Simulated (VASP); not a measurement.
Here is a VASP 6.6.1 calculation.

INCAR

```
  ALGO = Normal
  EDIFF = 1E-6
  EDIFFG = -0.04
  ENCUT = 600
  GGA = PE
  IBRION = 2
  ISIF = 3
  ISMEAR = 0
  LASPH = True
  LCHARG = False
  LREAL = False
  LWAVE = False
  NELM = 100
  NSW = 90
  PREC = Accurate
  SIGMA = 0.1
```

The input KPOINTS:

```
k-points
0
Gamma
  4 4 4
```

The input POSCAR:

```
Si3Br
1.0
    0.0000000000      3.6124783600      3.6124783600
    3.6124783600      0.0000000000      3.6124783600
    3.6124783600      3.6124783600      0.0000000000
Si Br
3 1
Direct
    0.2500000000      0.2500000000      0.2500000000
    0.7500000000      0.7500000000      0.7500000000
    0.5000000000      0.5000000000      0.5000000000
    0.0000000000      0.0000000000      0.0000000000
```

Potentials or basis: VASP PAW PBE potentials, release 64 (Si, Br).

Launch:

```console
$ cat potpaw_PBE.64/Si/POTCAR potpaw_PBE.64/Br/POTCAR > POTCAR
$ mpirun -np 1 vasp_std > vasp.out
```

Question: What does it give for the relaxed volume?

Answer: 17.48 Å³/atom.

Question: What does it give for the space group after relaxing (to 0.1 Å)?

Answer: Fm-3m (No. 225).

Final structure:
```
CELL_PARAMETERS angstrom
0.00000 3.26978 3.26978
3.26978 0.00000 3.26978
3.26978 3.26978 0.00000
ATOMIC_POSITIONS crystal
Si 0.25000 0.25000 0.25000
Si 0.75000 0.75000 0.75000
Si 0.50000 0.50000 0.50000
Br 0.00000 0.00000 0.00000
```

Caveat: the k points lie up to 0.42 Å⁻¹ apart in the final cell; the volume moved by over 15 % at a fixed basis, so the end points are rough; the highest band isn't always empty, so the run may have too few bands.

Time and hardware: the PBE cell relaxation behind this (4 atoms in its input) needed 92 s of wall time on one MPI rank of Intel Xeon 8259CL. The host was shared with other jobs.

Refining the calculation:

There is a warning in the output of the VASP run above:

```
Your highest band is occupied at some k-points! Unless you are
performing a calculation for an insulator or semiconductor, without
unoccupied bands, you have included TOO FEW BANDS!! Please increase
the parameter NBANDS in file INCAR to ensure that the highest band
is unoccupied at all k-points. It is always recommended to include
a few unoccupied bands to accelerate the convergence of
molecular-dynamics runs (even for insulators or semiconductors),
since the presence of unoccupied bands improves wavefunction
prediction and helps to suppress 'band-crossings'.
```

With 13 bands the highest one wasn't always empty. A run without an empty band can't tell whether further states should be occupied, and if they should, its results are off.

So the calculation was run again with this line in the INCAR, all else as before:

```
NBANDS = 19
```

The warning no longer appears.

|  | first run | second run |
| --- | --- | --- |
| relaxed volume per atom (Å³) | 17.48 | 17.48 |

Here the values hardly move, which could only be known by checking.

Both runs used VASP 6.6.1, the later one in a build with local bug fixes. The second took 39 s on one core of an Intel Xeon 6975P-C, on a shared host.
